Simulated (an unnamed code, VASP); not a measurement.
# Cu (100): VASP beside the unnamed code, part 2 of 2

Wanted: the spread between two codes on one cell, functional and k mesh. The cell is taken from a series of runs on this material, whose earlier steps may have relaxed, scaled, displaced or heated it; both programs get it as it stands.

VASP 6.6.1 and the unnamed code.

So far: Starting point; VASP: single point, r2SCAN.

### 3. The unnamed code: single point, r2SCAN

Level of this step: the unnamed code beside VASP: Kohn-Sham DFT, plane waves, r2SCAN (unnamed code).

The unnamed code runs on its default PAW (the set named soft_2) files.

The same cell, functional, mesh and smearing now go to the unnamed code, which takes its cutoff from its data sets.

Input file input.yaml:

```yaml
crystal:
  lattice:
    - [2.5526554801, 0.0, 0.0]
    - [0.0, 2.5526554801, 0.0]
    - [0.0, 0.0, 28.83]
  atoms:
    - { symbol: Cu, position: [0.0, 0.0, 0.3121748179] }
    - { symbol: Cu, position: [0.5, 0.5, 0.3747832119] }
    - { symbol: Cu, position: [0.0, 0.0, 0.437391606] }
    - { symbol: Cu, position: [0.5, 0.5, 0.5] }
    - { symbol: Cu, position: [0.0, 0.0, 0.562608394] }
    - { symbol: Cu, position: [0.5, 0.5, 0.6252167881] }
    - { symbol: Cu, position: [0.0, 0.0, 0.6878251821] }
kpoints:
  mp_grid: { grid: [16, 16, 1] }
hamiltonian:
  xc: r2scan
scf:
  occupations: { method: fermi_dirac, width: 0.1 }
  convergence: { dr2_threshold: 1.0e-09 }
efield:
  axis: 3
  dipole_correction: true
  ramp_position: 0.97
  ramp_width: 0.06
output:
  write_potential: true
  write_density: true
  volumetric_format: npy
```

Started as:

```sh
dft run input.yaml --threads 4 --pin off --max-ram 6144MiB --backend cpu --events-out ev --progress --plain --runs-dir out
```

Numbers of over 12 decimals in the logs are rounded to 6 here.

The log of the run:

```text
Engine: dft, aarch64-unknown-linux-gnu
Pseudopotentials: kind: paw
Pseudopotential: Cu, paw, valence charge 19, recommended cutoff 500 eV (meta_gga), Cu.paw
Functional definition: r2SCAN
  parameter k0 = 0.174
  parameter k1 = 0.065
  parameter a1 = 4.9479
  exchange = r2scan_x(k0 = k0, k1 = k1, a1 = a1)
  correlation = r2scan_c
Crystal: 7 atoms, lattice volume = 187.858 Å³
Basis set: ecut = 500 eV, 4861 PW (Γ), exchange–correlation on 80×80×864 points (64 copies of the dense FFT grid, shifted against one another)
Bands: 80, of which v1, the nominal top of the filled ones, is band 67 counted from 1 (66 counted from 0)
Symmetry: 8 space group operations
k-points: 45 of 256
Non-local potential: Cu, projectors of the file, l = 0: 3, l = 1: 2, l = 2: 3, l = 3: 1
PAW form: soft (Blöchl's): semilocal exchange-correlation on the pseudo side does not see the compensation charge
PAW frozen core: Cu, regenerated for the run's functional (the file was generated under x = pbe(κ = 0.804, μ = 0.219515), c = pbe(β = 0.066725))
PAW one-centre angular grid: Cu, 590 points (default); XC on 160 Gauss nodes
Initial density: superposition of atomic densities (neutral atoms: chi_scale 0, normalization atom), corrected by the library's trained network
Initial wavefunctions: pseudopotential atomic-orbital guess
Functional: x = r2scan, c = r2scan; τ floored in thin density (d = 2e-4 eV/Å³)
SCF iter   1: F=—  HF=-46417.351228 eV  |F-HF|=—  |Δ(HF+E_count)|=         —  Δρ=2.79e-2  dr2=8.27e-1  dr2_τ=6.35e-3  ethr=1.77e-3  p=0.000 e·Å  D=3.17e-13 V/Å  ΔV_dip=-0.00 eV  dr2_dipole=2.90e-8  V_vac-E_F(+/−)=4.76/4.76 eV  ⟨swp⟩=7.6  Hψ=15045  notcnv=0  defer=74
efield: sawtooth ramp at fractional position 0.9700 (set: `efield.ramp_position`, or a place that a band, a saddle search or an elastic batch's reference lends), width 0.0600; the density the first Hamiltonian is built on has a dipole p = 0.000 e·Å; the dipole correction subtracts the counter field D = 3.17e-13 V/Å, which shifts the + side's vacuum level by -0.00 eV against the − side's; the planar-averaged density in the ramp window peaks in size at 1.0e-5 e/Å³
preconditioner: auto → LDOS  [metal: Δε(μ)=0.013 eV  Ē_g=9.168 eV  σ=0.100 eV  W_gap=0.03  n_scr=50 (ndim 8)  ℏωp=23.8 eV  f_vac=0.528  D(μ)=2.00/eV (n_scr^D=12)  β→1.0]
SCF iter   2: F=—  HF=-46418.568770 eV  |F-HF|=—  |Δ(HF+E_count)|=    1.22e0  Δρ=7.43e-2  dr2=5.74e0  dr2_τ=2.92e-2  ethr=6.21e-4  p=0.000 e·Å  D=3.76e-6 V/Å  ΔV_dip=-0.00 eV  dr2_dipole=1.01e-7  V_vac-E_F(+/−)=4.14/4.14 eV  ⟨swp⟩=3.0  Hψ=9262  notcnv=0  defer=228  recentre
SCF iter   3: F=—  HF=-46417.238016 eV  |F-HF|=—  |Δ(HF+E_count)|=    1.33e0  Δρ=9.26e-3  dr2=9.58e-2  dr2_τ=8.43e-4  ethr=6.21e-4  p=0.000 e·Å  D=5.45e-7 V/Å  ΔV_dip=-0.00 eV  dr2_dipole=1.66e-9  V_vac-E_F(+/−)=4.69/4.69 eV  ⟨swp⟩=3.0  Hψ=8949  notcnv=0  defer=196
SCF iter   4: F=—  HF=-46417.220713 eV  |F-HF|=—  |Δ(HF+E_count)|=   1.73e-2  Δρ=2.83e-3  dr2=1.16e-2  dr2_τ=4.53e-5  ethr=7.20e-5  p=-0.000 e·Å  D=-1.73e-6 V/Å  ΔV_dip=0.00 eV  dr2_dipole=9.01e-11  V_vac-E_F(+/−)=4.58/4.58 eV  ⟨swp⟩=2.0  Hψ=5949  notcnv=0  defer=197
SCF iter   5: F=—  HF=-46417.219143 eV  |F-HF|=—  |Δ(HF+E_count)|=   1.57e-3  Δρ=4.89e-4  dr2=1.84e-3  dr2_τ=5.36e-6  ethr=8.74e-6  p=-0.000 e·Å  D=-7.62e-7 V/Å  ΔV_dip=0.00 eV  dr2_dipole=1.50e-10  V_vac-E_F(+/−)=4.59/4.59 eV  ⟨swp⟩=2.0  Hψ=5081  notcnv=0  defer=197
SCF iter   6: F=—  HF=-46417.219433 eV  |F-HF|=—  |Δ(HF+E_count)|=   2.90e-4  Δρ=7.64e-4  dr2=6.70e-4  dr2_τ=4.43e-6  ethr=1.38e-6  p=0.000 e·Å  D=3.85e-7 V/Å  ΔV_dip=-0.00 eV  dr2_dipole=2.46e-10  V_vac-E_F(+/−)=4.54/4.54 eV  ⟨swp⟩=2.0  Hψ=5243  notcnv=0  defer=197
SCF iter   7: F=—  HF=-46417.219356 eV  |F-HF|=—  |Δ(HF+E_count)|=   7.70e-5  Δρ=2.37e-4  dr2=9.46e-5  dr2_τ=5.90e-7  ethr=5.04e-7  p=0.000 e·Å  D=4.63e-8 V/Å  ΔV_dip=-0.00 eV  dr2_dipole=6.73e-11  V_vac-E_F(+/−)=4.54/4.54 eV  ⟨swp⟩=2.0  Hψ=5161  notcnv=0  defer=197
SCF iter   8: F=—  HF=-46417.219341 eV  |F-HF|=—  |Δ(HF+E_count)|=   1.47e-5  Δρ=6.44e-5  dr2=4.82e-6  dr2_τ=9.71e-8  ethr=7.11e-8  p=0.000 e·Å  D=1.92e-8 V/Å  ΔV_dip=-0.00 eV  dr2_dipole=5.19e-11  V_vac-E_F(+/−)=4.55/4.55 eV  ⟨swp⟩=2.1  Hψ=5064  notcnv=0  defer=197
SCF iter   9: F=—  HF=-46417.219321 eV  |F-HF|=—  |Δ(HF+E_count)|=   2.05e-5  Δρ=3.85e-5  dr2=3.68e-6  dr2_τ=1.96e-8  ethr=3.62e-9  p=-0.000 e·Å  D=-1.78e-8 V/Å  ΔV_dip=0.00 eV  dr2_dipole=6.24e-12  V_vac-E_F(+/−)=4.54/4.54 eV  ⟨swp⟩=2.4  Hψ=6065  notcnv=0  defer=197
SCF iter  10: F=—  HF=-46417.219321 eV  |F-HF|=—  |Δ(HF+E_count)|=   5.00e-7  Δρ=1.64e-5  dr2=5.95e-7  dr2_τ=4.71e-9  ethr=2.77e-9  p=0.000 e·Å  D=1.09e-8 V/Å  ΔV_dip=-0.00 eV  dr2_dipole=1.44e-12  V_vac-E_F(+/−)=4.54/4.54 eV  ⟨swp⟩=2.0  Hψ=5142  notcnv=0  defer=197
[...]
iter 14 met the thresholds in force, and the SCF goes on: an eigenvalue changes by 7.63 meV, over its tolerance of 1.09 meV (output.eigenvalues, Limitations)
SCF iter  14: F=-46417.219321 eV  HF=-46417.219321 eV  |F-HF|=9.17e-10  |Δ(HF+E_count)|=  7.28e-12  Δρ=4.96e-7  dr2=2.72e-10  dr2_τ=2.67e-12  ethr=1.00e-12  p=0.000 e·Å  D=1.05e-8 V/Å  ΔV_dip=-0.00 eV  dr2_dipole=3.08e-13  V_vac-E_F(+/−)=4.54/4.54 eV  ⟨swp⟩=11.6  Hψ=12765  notcnv=0
iter 15 met the thresholds in force, and the SCF goes on: an eigenvalue changes by 5.86 meV, over its tolerance of 1.03 meV (output.eigenvalues, Limitations)
SCF iter  15: F=-46417.219321 eV  HF=-46417.219321 eV  |F-HF|=6.33e-10  |Δ(HF+E_count)|=  5.17e-10  Δρ=1.56e-7  dr2=3.20e-11  dr2_τ=4.14e-13  ethr=1.00e-12  p=-0.000 e·Å  D=-6.28e-9 V/Å  ΔV_dip=0.00 eV  dr2_dipole=1.65e-13  V_vac-E_F(+/−)=4.54/4.54 eV  ⟨swp⟩=3.7  Hψ=9530  notcnv=0
Mixer restart at iter 15: flushing history
SCF iter  16: F=-46417.219321 eV  HF=-46417.219321 eV  |F-HF|=7.73e-9  |Δ(HF+E_count)|=   1.07e-9  Δρ=7.70e-7  dr2=5.05e-9  dr2_τ=3.31e-12  ethr=1.00e-12  p=0.000 e·Å  D=5.58e-7 V/Å  ΔV_dip=-0.00 eV  dr2_dipole=1.82e-9  V_vac-E_F(+/−)=4.54/4.54 eV  ⟨swp⟩=2.3  Hψ=4834  notcnv=0  κ⁻¹=1.0e0(r=1)
SCF iter  17: F=-46417.219321 eV  HF=-46417.219321 eV  |F-HF|=1.65e-8  |Δ(HF+E_count)|=  2.55e-10  Δρ=5.71e-7  dr2=1.01e-8  dr2_τ=2.76e-12  ethr=1.00e-12  p=-0.000 e·Å  D=-1.31e-6 V/Å  ΔV_dip=0.00 eV  dr2_dipole=6.26e-9  V_vac-E_F(+/−)=4.54/4.54 eV  ⟨swp⟩=1.0  Hψ=3403  notcnv=0  κ⁻¹=2.5e-2(r=2)
SCF iter  18: F=-46417.219321 eV  HF=-46417.219321 eV  |F-HF|=1.20e-9  |Δ(HF+E_count)|=  1.09e-10  Δρ=2.93e-7  dr2=1.28e-9  dr2_τ=7.77e-13  ethr=1.00e-12  p=0.000 e·Å  D=2.66e-7 V/Å  ΔV_dip=-0.00 eV  dr2_dipole=1.09e-10  V_vac-E_F(+/−)=4.54/4.54 eV  ⟨swp⟩=1.0  Hψ=3405  notcnv=0  κ⁻¹=2.6e-3(r=3)
SCF iter  19: F=-46417.219321 eV  HF=-46417.219321 eV  |F-HF|=2.84e-10  |Δ(HF+E_count)|=  3.64e-11  Δρ=1.56e-7  dr2=1.56e-10  dr2_τ=1.86e-13  ethr=1.00e-12  p=0.000 e·Å  D=1.42e-7 V/Å  ΔV_dip=-0.00 eV  dr2_dipole=8.77e-13  V_vac-E_F(+/−)=4.54/4.54 eV  ⟨swp⟩=4.6  Hψ=7488  notcnv=0
SCF 1 converged in 19 iterations: F = -46417.219321 eV  dr2 = 1.56e-10
  greatest PAW one-centre occupation: 1.000 electrons in one spin orbital (limit 2), on the Cu atom at site 0 (counted from 0), in its partial waves of l = 0
WARN: The output density's exchange-correlation potential varies sharply where the density is thin. Do not read a vacuum level from v_tot or v_xc, or from such a field of the output density. On a cell that repeats whose density bears no net charge and no dipole along the vacuum's axis use v_es (v_loc + v_h of the components); under efield.dipole_correction with no amplitude use v_es + v_field, which holds any externa [...]
SCF converged after 19 iterations
an eigenvalue changed by more than its tolerance at an iteration that met the thresholds in force, so the SCF went on 2 times, its first undamped step at iteration 15: the last check found none over its tolerance
Free energy (F): -46417.219321 eV
Harris-Foulkes:  -46417.219321 eV  (|F-HF|=2.84e-10)
Internal energy: -46417.146937 eV  (E = F + TS)
E sigma→0 (E₀):  -46417.183129 eV
Entropy (-TS):   -0.072385 eV (-10.341 meV/atom)
Fermi energy:    4.787299 eV
Dipole field:    D = -0.000001 V/Å  (p = -0.000001 e·Å, saw-weighted, corrected)
Work function:   Φ+ = 4.5434 eV   Φ− = 4.5434 eV
Levels:          The Fermi level and band energies are counted from a zero that moves with the ramp; work functions are not
--- Per-component energies (eV) ---
  E_band       = -4254.335621
  E_kinetic    = 2096.101401
  E_local      = -405318.688851  (includes V_loc(G=0)·N_el)
  E_nonlocal   = 2778.220994
  E_hartree    = 200225.554225
  E_xc         = -581.935689
  E_vxc        = -865.963591  (∫ρ·V_xc dr)
  E_paw        = -11757.412471  (= ΣΔE_a)
  E_vpaw       = -3457.616654  (= ΣTr[D̂ρ^β])
  E_aug_tail   = 0.000975  (compensation charges beyond the density's cutoff)
  E_vtau       = 62.507065  (kinetic-family band-sum trace: ∫τ·v_τ [+ j·A + Jᵃ·Aᵃ] dr)
  E_efield     = 0.000000  (sawtooth field / dipole correction)
  E_vefield    = 0.000000  (∫n·V_field dr)
  E_ewald      = 166143.120236
  E_core_change = -2.107756  (= ΣΔE_core)
  E_smearing   = -0.072385  (= −TS)
  E_closure    = 0.000000  (closes the sum)
  Σ components = -46417.219321   (vs F -46417.219321, Δ=0.00e0)
--- Band table (eV; the first three rows and the last of 45) ---
  k-point 0: bands = [... 63 lower, 3.1545, 3.2274, 3.2284, 3.2405, 3.2405, 3.6443, 5.1572, 6.0706, ... 9 higher]
  k-point 1: bands = [... 63 lower, 3.1075, 3.1656, 3.1838, 3.2169, 3.2561, 3.8952, 5.3501, 6.2935, ... 9 higher]
  k-point 2: bands = [... 63 lower, 3.1263, 3.1297, 3.2222, 3.2406, 3.2483, 4.3709, 5.8366, 6.8697, ... 9 higher]
  k-point 44: bands = [... 63 lower, 6.7771, 6.7771, 7.9111, 7.9111, 9.4063, 9.4063, 11.1395, 11.1395, ... 9 higher]
```

Run time: 2.5 min. Hardware: 4 threads of Arm Neoverse N1, shared host; peak memory 1.4 GiB.

### 4. Comparison

Known differences besides the potentials themselves: VASP keeps PBE cores, the unnamed code makes them for the functional; the data sets hold 133 valence electrons in the unnamed code (on its default PAW (the set named soft_2) files) and 77 in VASP; the cutoff is 500 eV in the unnamed code and 580 eV in VASP. Total energies have different zeros and are not compared.

Both answers:

| quantity | unnamed code | VASP | difference |
| --- | --- | --- | --- |
| work function, lower of the two faces (eV) | 4.54 | 4.53 | +0.02 |
| work function, higher of the two faces (eV) | 4.54 | 4.53 | +0.02 |

Where the cell holds vacuum, a pressure given here is an average over it and none of the material.

### 5. Results

| Quantity | Value |
| --- | --- |
| difference in work function, higher of the two faces (single point, r2SCAN) | 0.015 eV |

What this shows: The difference in work function, higher of the two faces is 0.015 eV (single point, r2SCAN). The data sets hold unlike numbers of valence electrons (133 in the unnamed code and 77 in VASP), so part of the differences may come from the potentials. VASP runs on this material, other cells and data sets included, that failed, at least at their first try: single point, r2SCAN (not converged). How closely two codes agree says nothing of how well the functional describes the real material.

[Lines on the potential files, build, host, timing and source positions are cut from VASP's logs without a mark.]

[Logs are printed without paths, hosts, clocks, repeated set-up lines and the standing remarks that a program may print on its own settings, such as how far it seeks lower states.]

[Hosts, paths, dates, database ids (printed as entryN), source tags and the programs' standing remarks are cut or masked in the printed files.]

[VASP runs that did not converge can be left out without a line of their own.]
